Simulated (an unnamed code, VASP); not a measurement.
# Cross-check of HfSeS between VASP and the unnamed code

Wanted: the spread between two codes on one cell, functional and k mesh. The cell is taken from a series of runs on this material, whose earlier steps may have relaxed, scaled, displaced or heated it; both programs get it as it stands.

Program: the unnamed code. Level of theory: plane waves, with VASP 6.6.1 beside it; LDA. Results are calculated unless marked as measured.

### 1. Set-up

The cell holds 3 atoms: 1 Hf, 1 S and 1 Se. Cell: a = 3.619 Å, b = 3.646 Å, c = 30.000 Å, α = 90.0°, β = 90.0°, γ = 119.8°. Vacuum lies along c.

Coordinates:

```xyz
3
Lattice="3.6191 0.0000 0.0000 -1.8095 3.1656 0.0000 0.0000 0.0000 30.0000" Properties=species:S:1:pos:R:3
Hf    0.0000    0.0009   10.0438
S     0.0000    2.1049   11.4172
Se    1.8095    1.0597    8.4390
```

### 2. VASP: zone-centre phonons, LDA, pair 1

Second derivatives magnify differences that forces hide, and they need a tight electronic threshold.

Lines of VASP's logs that name or quote its potential files are left out.

INCAR reads:

```
SYSTEM = HfSeS
PREC = Accurate
ENCUT = 500
EDIFF = 1E-08
NELM = 120
ISMEAR = 0
SIGMA = 0.01
LREAL = .FALSE.
ALGO = Normal
GGA = CA
NBANDS = 17
LASPH = .TRUE.
LORBIT = 11
LWAVE = .FALSE.
LCHARG = .FALSE.
ISIF = 2
LDIPOL = .TRUE.
IDIPOL = 3
DIPOL = 0.5 0.5 0.332
LVHAR = .TRUE.
IBRION = 8
GGA_COMPAT = .FALSE.
EFERMI = MIDGAP
NELMDL = -8
KPAR = 2
```

POSCAR reads:

```
HfSeS
1.0
    3.6190735974      0.0000000000      0.0000000000
   -1.8095367987      3.1655517702      0.0000000000
    0.0000000000      0.0000000000     30.0000000000
Hf S Se
1 1 1
Direct
    0.0001498414      0.0002996828      0.3347919807
    0.3324714909      0.6649429818      0.3805742376
    0.6673786677      0.3347573354      0.2813004484
```

KPOINTS reads:

```
Automatic mesh
0
Gamma
12 12 1
0 0 0
```

The projector-augmented-wave data sets are Hf_pv, S and Se (LDA family, release 64).

Started as:

```sh
$ mpirun -np 2 vasp_std
```

Numbers of over 12 decimals in the logs are rounded to 6 here.

Output:

```text
[banner, memory and clock lines left out]
running    2 mpi-ranks, on    1 nodes
 distrk:  each k-point on    1 cores,    2 groups
 distr:  one band on    1 cores,    1 groups

 POSCAR found type information on POSCAR HfS Se
 POSCAR found :  3 types and       3 ions
 LDA part: xc-table for (Slater(with rela. corr.)+CA(PZ))
 , standard interpolation
 POSCAR, INCAR and KPOINTS ok, starting setup
 FFT: planning ... GRIDC
 FFT: planning ... GRID_SOFT
 FFT: planning ... GRID
 WAVECAR not read
 entering main loop
       N       E                     dE             d eps       ncg     rms          rms(c)
DAV:   1     0.109542011906E+03    0.10954E+03   -0.89720E+03  1814   0.884E+02
DAV:   2    -0.107564286394E+02   -0.12030E+03   -0.11670E+03  1988   0.164E+02
DAV:   3    -0.251430689916E+02   -0.14387E+02   -0.14343E+02  2032   0.566E+01
DAV:   4    -0.253633967344E+02   -0.22033E+00   -0.21973E+00  2067   0.868E+00
DAV:   5    -0.253689075782E+02   -0.55108E-02   -0.55061E-02  2105   0.128E+00
DAV:   6    -0.253691391521E+02   -0.23157E-03   -0.23146E-03  2124   0.263E-01
DAV:   7    -0.253691505180E+02   -0.11366E-04   -0.11364E-04  2123   0.553E-02
DAV:   8    -0.253691511437E+02   -0.62563E-06   -0.62552E-06  2148   0.128E-02    0.521E+01
DAV:   9    -0.239393239129E+02    0.14298E+01   -0.42123E+00  1724   0.957E+00    0.375E+01
DAV:  10    -0.238835694251E+02    0.55754E-01   -0.17969E+00  1975   0.760E+00    0.910E+00
DAV:  11    -0.237985209714E+02    0.85048E-01   -0.34797E-01  1860   0.349E+00    0.245E+00
DAV:  12    -0.237972296833E+02    0.12913E-02   -0.36971E-02  2031   0.111E+00    0.287E-01
DAV:  13    -0.237972512562E+02   -0.21573E-04   -0.32185E-03  2033   0.318E-01    0.182E-01
DAV:  14    -0.237973510311E+02   -0.99775E-04   -0.31099E-04  1951   0.110E-01    0.192E-01
[...]
DAV:  24    -0.237984838259E+02   -0.47418E-05   -0.10014E-07  1868   0.890E-04    0.456E-04
DAV:  25    -0.237984863029E+02   -0.24770E-05   -0.35100E-08  1712   0.474E-04    0.174E-04
DAV:  26    -0.237984884437E+02   -0.21409E-05   -0.56576E-08  1704   0.555E-04    0.780E-04
DAV:  27    -0.237984891500E+02   -0.70631E-06   -0.77583E-09  1739   0.266E-04    0.133E-04
DAV:  28    -0.237984893422E+02   -0.19219E-06   -0.73357E-10  1780   0.148E-04    0.127E-04
DAV:  29    -0.237984894303E+02   -0.88122E-07    0.19987E-10  1490   0.722E-05    0.186E-05
DAV:  30    -0.237984894739E+02   -0.43517E-07    0.29831E-10  1507   0.439E-05    0.440E-05
DAV:  31    -0.237984894823E+02   -0.84281E-08    0.47046E-10  1457   0.176E-05
   1 F= -.23798489E+02 E0= -.23798489E+02  d E =0.000000E+00
 Linear response reoptimize wavefunctions to high precision
DAV:   1    -0.237984894877E+02   -0.54567E-08    0.46526E-10  1491   0.193E-05
DAV:   2    -0.237984894877E+02    0.20009E-10    0.48469E-10  1441   0.610E-06
 Linear response DOF=           9
 Linear response progress:
  Degree of freedom:   1/  9
       N       E                     dE             d eps       ncg     rms          rms(c)
RMM:   1    -0.216356620494E+00   -0.21636E+00    0.39674E+00  2742   0.122E+01
RMM:   2    -0.219461360421E+00   -0.31047E-02   -0.38751E-02  3881   0.127E+00    0.575E-01
RMM:   3    -0.219061733879E+00    0.39963E-03   -0.17611E-03  5206   0.199E-01    0.217E-01
RMM:   4    -0.218721154815E+00    0.34058E-03   -0.20442E-04  5364   0.719E-02    0.150E-01
RMM:   5    -0.218407913841E+00    0.31324E-03   -0.41166E-05  5390   0.373E-02    0.126E-02
RMM:   6    -0.218385224631E+00    0.22689E-04   -0.65481E-07  5801   0.110E-02    0.669E-03
RMM:   7    -0.218390101266E+00   -0.48766E-05   -0.20099E-06  5396   0.432E-03    0.541E-03
RMM:   8    -0.218387871351E+00    0.22299E-05   -0.70831E-07  5736   0.150E-03    0.266E-03
RMM:   9    -0.218386772142E+00    0.10992E-05    0.53792E-07  6065   0.640E-04    0.226E-04
RMM:  10    -0.218386653728E+00    0.11841E-06   -0.95327E-08  6052   0.263E-04    0.126E-04
RMM:  11    -0.218386634002E+00    0.19726E-07    0.45752E-07  6146   0.147E-04    0.438E-05
RMM:  12    -0.218386630007E+00    0.39957E-08    0.77053E-08  6123   0.978E-05    0.315E-05
 first order change of Fermi-energy   0.71455E-03
[...]
RMM:  12    -0.103332863289E+00   -0.85043E-07   -0.69533E-08  2839   0.878E-05    0.127E-04
RMM:  13    -0.103332886934E+00   -0.23645E-07    0.37185E-08  2931   0.527E-05    0.106E-04
RMM:  14    -0.103333115327E+00   -0.22839E-06    0.10476E-07  2589   0.743E-05    0.356E-05
RMM:  15    -0.103333114818E+00    0.50934E-09    0.24378E-07  2720   0.512E-05    0.325E-05
RMM:  16    -0.103333076175E+00    0.38643E-07    0.15925E-07  2611   0.475E-05    0.122E-05
RMM:  17    -0.103333054756E+00    0.21418E-07    0.13279E-07  2639   0.472E-05    0.782E-06
RMM:  18    -0.103333070109E+00   -0.15353E-07    0.13107E-07  2500   0.457E-05    0.139E-06
RMM:  19    -0.103333072053E+00   -0.19433E-08    0.15724E-07  2648   0.464E-05    0.117E-06
RMM:  20    -0.103333067293E+00    0.47601E-08    0.15112E-07  2262   0.445E-05    0.167E-06
RMM:  21    -0.103333068263E+00   -0.97026E-09    0.14455E-07  2177   0.444E-05    0.825E-07
RMM:  22    -0.103333068436E+00   -0.17349E-09    0.14765E-07  2047   0.443E-05    0.481E-07
RMM:  23    -0.103333069175E+00   -0.73903E-09    0.14906E-07  2102   0.443E-05    0.164E-07
[...]
RMM:  19    -0.134261900530E+00    0.16121E-06    0.42954E-09  2677   0.690E-05    0.194E-06
RMM:  20    -0.134261913434E+00   -0.12904E-07   -0.29910E-08  2477   0.499E-05    0.132E-06
RMM:  21    -0.134261942803E+00   -0.29369E-07   -0.21813E-08  2611   0.534E-05    0.153E-06
RMM:  22    -0.134261969948E+00   -0.27145E-07   -0.21682E-08  2451   0.488E-05    0.174E-06
RMM:  23    -0.134262038669E+00   -0.68720E-07   -0.19347E-08  2541   0.493E-05    0.370E-07
RMM:  24    -0.134262057946E+00   -0.19278E-07   -0.31116E-08  2147   0.479E-05    0.269E-07
RMM:  25    -0.134262073709E+00   -0.15762E-07   -0.32623E-08  2255   0.481E-05    0.156E-07
RMM:  26    -0.134262075196E+00   -0.14874E-08   -0.43236E-08  2037   0.478E-05    0.628E-08
 first order change of Fermi-energy  -0.12193E+01
 force on displaced ion       2 direction 3 :   0.000   0.105  -9.191
 Linear response progress:
  Degree of freedom:   7/  9
       N       E                     dE             d eps       ncg     rms          rms(c)
RMM:   1    -0.771014412125E-01   -0.77101E-01    0.63348E-02  6214   0.139E+00
RMM:   2    -0.788604769891E-01   -0.17590E-02   -0.22901E-03  4498   0.243E-01    0.359E-01
RMM:   3    -0.790292230138E-01   -0.16875E-03   -0.38939E-04  4366   0.873E-02    0.230E-01
RMM:   4    -0.794841806842E-01   -0.45496E-03   -0.22893E-04  4337   0.756E-02    0.312E-02
RMM:   5    -0.793480158883E-01    0.13616E-03   -0.19465E-05  4283   0.221E-02    0.177E-02
RMM:   6    -0.793372722860E-01    0.10744E-04   -0.20249E-06  4729   0.654E-03    0.940E-03
RMM:   7    -0.793541735438E-01   -0.16901E-04   -0.41979E-07  4258   0.332E-03    0.348E-03
RMM:   8    -0.793513219484E-01    0.28516E-05    0.94728E-08  4670   0.900E-04    0.239E-03
RMM:   9    -0.793511585330E-01    0.16342E-06   -0.37244E-08  4594   0.321E-04    0.708E-04
RMM:  10    -0.793501368763E-01    0.10217E-05   -0.48365E-08  4332   0.373E-04    0.181E-04
RMM:  11    -0.793500522860E-01    0.84590E-07   -0.60629E-08  4734   0.110E-04    0.345E-05
RMM:  12    -0.793500812784E-01   -0.28992E-07    0.53440E-08  4899   0.581E-05    0.240E-05
RMM:  13    -0.793501106775E-01   -0.29399E-07    0.89343E-08  4799   0.410E-05    0.736E-06
RMM:  14    -0.793501184032E-01   -0.77257E-08    0.12439E-07  4500   0.348E-05    0.362E-06
RMM:  15    -0.793501219368E-01   -0.35337E-08    0.11606E-07  3734   0.332E-05    0.147E-06
RMM:  16    -0.793501208552E-01    0.10817E-08    0.13056E-07  2894   0.327E-05    0.212E-07
RMM:  17    -0.793501206012E-01    0.25398E-09    0.12633E-07  2880   0.327E-05    0.298E-07
RMM:  18    -0.793501204953E-01    0.10588E-09    0.13076E-07  2704   0.326E-05    0.596E-08
 first order change of Fermi-energy  -0.54668E-03
 force on displaced ion       3 direction 1 :  -3.893  -0.005   0.001
 Linear response progress:
  Degree of freedom:   8/  9
       N       E                     dE             d eps       ncg     rms          rms(c)
RMM:   1    -0.774257250667E-01   -0.77426E-01    0.63124E-02  3601   0.139E+00
RMM:   2    -0.790979932763E-01   -0.16723E-02   -0.22606E-03  2592   0.240E-01    0.359E-01
RMM:   3    -0.792653258541E-01   -0.16733E-03   -0.38614E-04  2537   0.870E-02    0.230E-01
RMM:   4    -0.797192668378E-01   -0.45394E-03   -0.23052E-04  2509   0.757E-02    0.303E-02
RMM:   5    -0.795838642860E-01    0.13540E-03   -0.19973E-05  2472   0.220E-02    0.179E-02
RMM:   6    -0.795729251223E-01    0.10939E-04   -0.22845E-06  2754   0.657E-03    0.932E-03
RMM:   7    -0.795898769418E-01   -0.16952E-04   -0.37208E-07  2496   0.340E-03    0.358E-03
RMM:   8    -0.795870750355E-01    0.28019E-05    0.88694E-08  2701   0.901E-04    0.245E-03
RMM:   9    -0.795866011511E-01    0.47388E-06   -0.23470E-08  2657   0.338E-04    0.779E-04
RMM:  10    -0.795857826616E-01    0.81849E-06   -0.14341E-08  2544   0.353E-04    0.164E-04
RMM:  11    -0.795856926890E-01    0.89973E-07   -0.66309E-08  2722   0.113E-04    0.337E-05
RMM:  12    -0.795857264459E-01   -0.33757E-07    0.13872E-08  2796   0.640E-05    0.262E-05
RMM:  13    -0.795857657772E-01   -0.39331E-07    0.64946E-08  2769   0.470E-05    0.587E-06
RMM:  14    -0.795857748865E-01   -0.91093E-08    0.85121E-08  2563   0.412E-05    0.340E-06
 first order change of Fermi-energy  -0.75677E-02
 force on displaced ion       3 direction 2 :  -0.000  -3.851   0.130
 Linear response progress:
  Degree of freedom:   9/  9
       N       E                     dE             d eps       ncg     rms          rms(c)
RMM:   1    -0.136701241389E+00   -0.13670E+00   -0.23109E-02  3767   0.174E+00
RMM:   2    -0.114509003741E+00    0.22192E-01   -0.81962E-03  2644   0.503E-01    0.552E-01
RMM:   3    -0.112715004852E+00    0.17940E-02   -0.50300E-03  2402   0.253E-01    0.344E-01
[... 3 lines left out ...]
RMM:   7    -0.112987887734E+00   -0.52543E-04   -0.24171E-06  2626   0.651E-03    0.475E-03
RMM:   8    -0.113045808097E+00   -0.57920E-04   -0.26744E-06  2418   0.546E-03    0.118E-03
RMM:   9    -0.113060344237E+00   -0.14536E-04   -0.26810E-07  2518   0.162E-03    0.884E-04
RMM:  10    -0.113095889297E+00   -0.35545E-04   -0.12028E-06  2606   0.290E-03    0.104E-03
RMM:  11    -0.113098100576E+00   -0.22113E-05   -0.89233E-08  2626   0.910E-04    0.427E-04
RMM:  12    -0.113113679821E+00   -0.15579E-04   -0.24084E-07  2668   0.132E-03    0.436E-04
RMM:  13    -0.113115708979E+00   -0.20292E-05   -0.18309E-07  2862   0.908E-04    0.312E-04
RMM:  14    -0.113114959833E+00    0.74915E-06   -0.94029E-08  2659   0.210E-04    0.233E-04
RMM:  15    -0.113113976838E+00    0.98300E-06   -0.13382E-08  2935   0.566E-04    0.104E-04
RMM:  16    -0.113112919785E+00    0.10571E-05    0.41621E-08  2832   0.177E-04    0.295E-05
RMM:  17    -0.113112080097E+00    0.83969E-06    0.93115E-08  2875   0.133E-04    0.700E-05
RMM:  18    -0.113111591867E+00    0.48823E-06    0.57165E-08  2794   0.835E-05    0.170E-05
RMM:  19    -0.113111483830E+00    0.10804E-06    0.27082E-08  2804   0.562E-05    0.125E-05
RMM:  20    -0.113111419924E+00    0.63906E-07    0.31046E-08  2658   0.496E-05    0.281E-06
RMM:  21    -0.113111426413E+00   -0.64890E-08    0.21419E-08  2616   0.410E-05    0.230E-06
 first order change of Fermi-energy  -0.75282E+00
 force on displaced ion       3 direction 3 :  -0.000   0.119  -9.637
 Linear response finished
```

Parts of OUTCAR (step 2):

```text
ion  position               nearest neighbor table
   1  0.000  0.000  0.335-   2 2.51   2 2.51   2 2.51   3 2.64   3 2.64   3 2.65
   2  0.332  0.665  0.381-   1 2.51   1 2.51   1 2.51
   3  0.667  0.335  0.281-   1 2.64   1 2.64   1 2.65

  LATTYP: Found a base centered orthorhombic cell.
 ALAT       =     3.6190735974
 B/A-ratio  =     1.7493713156
 C/A-ratio  =     8.2894141809

 Subroutine GETGRP returns: Found  2 space group operations
 (whereof  2 operations were pure point group operations)

The static configuration has the point symmetry C_1h.

 Found     43 irreducible k-points:

   k-points           NKPTS =     43   k-points in BZ     NKDIM =     43   number of bands    NBANDS=     17

   dimension x,y,z NGX =    28 NGY =   28 NGZ =  224
   dimension x,y,z NGXF=    56 NGYF=   56 NGZF=  448

   ENCUT  =  500.0 eV  36.75 Ry    6.06 a.u.   6.60  6.65 54.70*2*pi/ulx,y,z

   NELECT =      22.0000    total number of electrons

 k-points in reciprocal lattice and weights: Automatic mesh
   0.00000000  0.00000000  0.00000000       0.007
   0.08333333  0.00000000  0.00000000       0.028
   0.16666667  0.00000000  0.00000000       0.028
   0.25000000  0.00000000  0.00000000       0.028
   0.33333333  0.00000000  0.00000000       0.028
   0.41666667  0.00000000  0.00000000       0.028
   0.50000000  0.00000000  0.00000000       0.014
   0.00000000  0.08333333  0.00000000       0.014
   0.08333333  0.08333333  0.00000000       0.028
[...]
0.16666667  0.41666667  0.00000000       0.014
   0.00000000  0.50000000  0.00000000       0.007

 dipolmoment           0.000000      0.000000     -0.004669 electrons x Angstroem

 average (electrostatic) potential at core
       1 -46.9325       2 -95.4491       3 -67.4784

  Total       -0.1639317     -0.6225316     -0.0709227      0.0000000     -0.0003651      0.0000000
  in kB       -0.7641974     -2.9020435     -0.3306188      0.0000000     -0.0017020      0.0000000
  external PRESSURE =      -1.3322866 kB  Pullay stress =       0.0000000 kB

  energy-cutoff  :      500.00
  volume of cell :      343.69
      direct lattice vectors                 reciprocal lattice vectors
     3.619073597  0.000000000  0.000000000     0.276313806  0.157950347  0.000000000
    -1.809536799  3.165551770  0.000000000     0.000000000  0.315900694  0.000000000
     0.000000000  0.000000000 30.000000000     0.000000000  0.000000000  0.033333333

 POSITION                                       TOTAL-FORCE (eV/Angst)
 -----------------------------------------------------------------------------------
      0.00000      0.00095     10.04376         0.000000      0.000065      0.018937
     -0.00000      2.10491     11.41723         0.000000     -0.000163     -0.029461
      1.80954      1.05969      8.43901        -0.000000      0.000098      0.010524
 -----------------------------------------------------------------------------------
    total drift:                                0.000000      0.000066      0.000051

 Eigenvectors and eigenvalues of the dynamical matrix
 ----------------------------------------------------

   1 f  =    9.077771 THz    57.037314 2PiTHz  302.801830 cm-1    37.542625 meV
             X         Y         Z           dx          dy          dz
      0.000000  0.000949 10.043759     0.000000   -0.008203    0.400150
     -0.000000  2.104911 11.417227    -0.000000    0.021683   -0.913304
      1.809537  1.059692  8.439013     0.000000   -0.001755    0.072218

   2 f  =    6.911127 THz    43.423894 2PiTHz  230.530397 cm-1    28.582114 meV
             X         Y         Z           dx          dy          dz
      0.000000  0.000949 10.043759    -0.167988   -0.000000   -0.000000
     -0.000000  2.104911 11.417227     0.926349    0.000000    0.000000
      1.809537  1.059692  8.439013    -0.337131   -0.000000    0.000000

   3 f  =    6.888835 THz    43.283825 2PiTHz  229.786793 cm-1    28.489919 meV
             X         Y         Z           dx          dy          dz
      0.000000  0.000949 10.043759     0.000000   -0.168269   -0.009879
     -0.000000  2.104911 11.417227    -0.000000    0.926250    0.019674
      1.809537  1.059692  8.439013     0.000000   -0.336539   -0.001851

   4 f  =    6.633116 THz    41.677096 2PiTHz  221.256930 cm-1    27.432351 meV
             X         Y         Z           dx          dy          dz
      0.000000  0.000949 10.043759    -0.000000   -0.010215    0.546308
     -0.000000  2.104911 11.417227     0.000000    0.003490    0.174746
      1.809537  1.059692  8.439013    -0.000000    0.013397   -0.818972

   5 f  =    3.285594 THz    20.643996 2PiTHz  109.595620 cm-1    13.588119 meV
             X         Y         Z           dx          dy          dz
      0.000000  0.000949 10.043759    -0.595985    0.000000    0.000000
     -0.000000  2.104911 11.417227     0.176975   -0.000000   -0.000000
      1.809537  1.059692  8.439013     0.783250   -0.000000   -0.000000

   6 f  =    3.262546 THz    20.499180 2PiTHz  108.826815 cm-1    13.492799 meV
             X         Y         Z           dx          dy          dz
      0.000000  0.000949 10.043759     0.000000    0.595194    0.017639
     -0.000000  2.104911 11.417227    -0.000000   -0.176433   -0.001048
      1.809537  1.059692  8.439013    -0.000000   -0.783718   -0.009454

   7 f/i=    0.002265 THz     0.014232 2PiTHz    0.075553 cm-1     0.009367 meV
             X         Y         Z           dx          dy          dz
      0.000000  0.000949 10.043759     0.785227   -0.000000   -0.000000
     -0.000000  2.104911 11.417227     0.332502   -0.000000   -0.000000
      1.809537  1.059692  8.439013     0.522361   -0.000000   -0.000000

   8 f/i=    0.003731 THz     0.023445 2PiTHz    0.124464 cm-1     0.015432 meV
             X         Y         Z           dx          dy          dz
      0.000000  0.000949 10.043759    -0.000000   -0.785641   -0.000635
     -0.000000  2.104911 11.417227    -0.000000   -0.332334   -0.000157
      1.809537  1.059692  8.439013    -0.000000   -0.521845   -0.000611

   9 f/i=    0.589808 THz     3.705870 2PiTHz   19.673861 cm-1     2.439247 meV
             X         Y         Z           dx          dy          dz
      0.000000  0.000949 10.043759     0.000000    0.005161   -0.735540
     -0.000000  2.104911 11.417227     0.000000   -0.001996   -0.367357
      1.809537  1.059692  8.439013     0.000000   -0.004828   -0.569189

 ELASTIC MODULI CONTR FROM IONIC RELAXATION (kBar)
 Direction    XX          YY          ZZ          XY          YZ          ZX
 --------------------------------------------------------------------------------
 XX         -97.5690    -60.2882   -138.9902     -0.0000     55.0553      0.0000
 YY         -60.2882    -95.3390   -138.3046     -0.0000    -50.7147      0.0000
 ZZ        -138.9902   -138.3046   -248.0682     -0.0000      1.9708      0.0000
 XY          -0.0000     -0.0000     -0.0000    -22.7216      0.0000     55.9526
 YZ          55.0553    -50.7147      1.9708      0.0000   -159.3063     -0.0000
 ZX           0.0000      0.0000      0.0000     55.9526     -0.0000   -140.6069
 --------------------------------------------------------------------------------

 vacuum level on the upper side and lower side of the slab         1.849         1.923
```

The gap is read on the k-mesh alone, so it is an upper bound where the band edges lie off the mesh. Energies printed during the response cycles are not total energies of the cell. Harder data sets than Hf_pv exist (the GW ones), and pressures, volumes and forces can shift noticeably with them.

### Rerun: the dipole correction in a response run

The input of VASP's phonon run in step 2 combines linear response (IBRION = 8) with the dipole correction (LDIPOL). VASP doesn't warn of that, but in this version the combination can spoil the modes that move atoms along the normal. The modes show it: a free slab can be moved in any direction at no cost, so three of them must be zero, yet only two lie within 10 cm⁻¹ of zero.

The rerun leaves the dipole correction out. Changes to INCAR:

```diff
-LDIPOL = .TRUE.
-IDIPOL = 3
-DIPOL = 0.5 0.5 0.332
-LVHAR = .TRUE.
-KPAR = 2
+KPAR = 8
```

KPAR shares the k points among the ranks. Before and after:

| run | LDIPOL |
| --- | --- |
| first run | on |
| rerun | off |
| finite displacements | on |

The modes in cm⁻¹, with imaginary ones negative and each column sorted, so that a row need not be the same vibration throughout:

| no. | first run | rerun | finite displacements |
| --- | --- | --- | --- |
| 1 | -19.7 | -0.1 | -0.1 |
| 2 | -0.1 | -0.1 | -0.1 |
| 3 | -0.1 | -0.1 | 0.0 |
| 4 | 108.8 | 108.8 | 108.9 |
| 5 | 109.6 | 109.6 | 109.6 |
| 6 | 221.3 | 221.0 | 221.1 |
| 7 | 229.8 | 229.8 | 229.7 |
| 8 | 230.5 | 230.5 | 230.3 |
| 9 | 302.8 | 309.6 | 310.1 |

Finite displacements (IBRION = 6) are an independent check, and do work with the dipole correction. Row by row, the rerun and that check differ by at most 0.5 cm⁻¹. The first run was on 2 MPI ranks of Intel Xeon Platinum 8559C (Emerald Rapids), shared host. The new runs used another build of VASP 6.6.1, on 8 MPI ranks of AMD EPYC (Zen 4) in a virtual machine, shared host.

Row by row, the first run and the rerun differ most at no. 1 (-19.7 against -0.1 cm⁻¹) and no. 9 (302.8 against 309.6 cm⁻¹). The new values replace the first ones. The other numbers above are still those of the first settings.

(Continued in part 2 of 2.)

[Lines on the potential files, build, host, timing and source positions are cut from VASP's logs without a mark.]

[Logs are printed without paths, hosts, clocks, repeated set-up lines and the standing remarks that a program may print on its own settings, such as how far it seeks lower states.]

[Hosts, paths, dates, database ids (printed as entryN), source tags and the programs' standing remarks are cut or masked in the printed files.]

[VASP runs that did not converge can be left out without a line of their own.]
